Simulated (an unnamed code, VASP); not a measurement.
# Ir in VASP and in the unnamed code

```
Ir
1.0
     4.31125    0.00000    0.00000
    -2.15563    3.73365    0.00000
     0.00000    0.00000    4.75938
Ir
4
Cartesian
  0.0000 0.0000 1.1898
  0.0000 0.0000 3.5695
  0.0000 2.4891 3.5695
  2.1556 1.2446 1.1898
```

Alike in both runs: task relaxation of cell and atoms; functional PBE; k mesh 6 × 6 × 4; occupations gaussian, width 0.1 eV; no spin polarisation.

```csv
,VASP,unnamed code
version,VASP 6.6.1,unnamed code
potentials or method,"VASP PAW PBE potentials, release 64 (Ir), cutoff 600 eV","scalar-relativistic, plane waves, PAW"
valence electrons in the cell,36,68
```

|  | VASP | unnamed code | unnamed code less VASP |
| --- | --- | --- | --- |
| gap on the k mesh at the Fermi level, each at its own relaxed structure (eV) | none | none | - |
| relaxed volume (Å³/atom) | 19.29 | 19.30 | +0.015 |
| relaxed cell length with the largest relative difference (Å) | 4.881 | 4.876 | -0.0045 |

A gap of «none» marks a metal or a gap that the smearing closes. VASP's potentials hold 36 valence electrons a cell and the unnamed code's 68, so a difference there can come from the potentials and not from the codes.

Neither program's run includes spin-orbit coupling. Noted on VASP's run: too few bands were computed for a metal, which may touch its energy and stress.

A second look at the settings:

The output of the VASP run above holds a warning:

```
Your highest band is occupied at some k-points! Unless you are
performing a calculation for an insulator or semiconductor, without
unoccupied bands, you have included TOO FEW BANDS!! Please increase
the parameter NBANDS in file INCAR to ensure that the highest band
is unoccupied at all k-points. It is always recommended to include
a few unoccupied bands to accelerate the convergence of
molecular-dynamics runs (even for insulators or semiconductors),
since the presence of unoccupied bands improves wavefunction
prediction and helps to suppress 'band-crossings'.
```

With 22 bands the highest one wasn't always empty. A run without an empty band can't tell whether further states should be occupied, and if they should, its results are off.

So the calculation was run again with this line in the INCAR, and nothing else changed:

```
NBANDS = 31
```

The warning no longer appears.

|  | first run | second run |
| --- | --- | --- |
| relaxed volume per atom (Å³) | 19.29 | 19.29 |
| relaxed length of the third cell vector (Å) | 4.881 | 4.881 |

Here the values hardly move, which could only be known by checking.

Both runs used VASP 6.6.1, the later one in a build with local bug fixes.
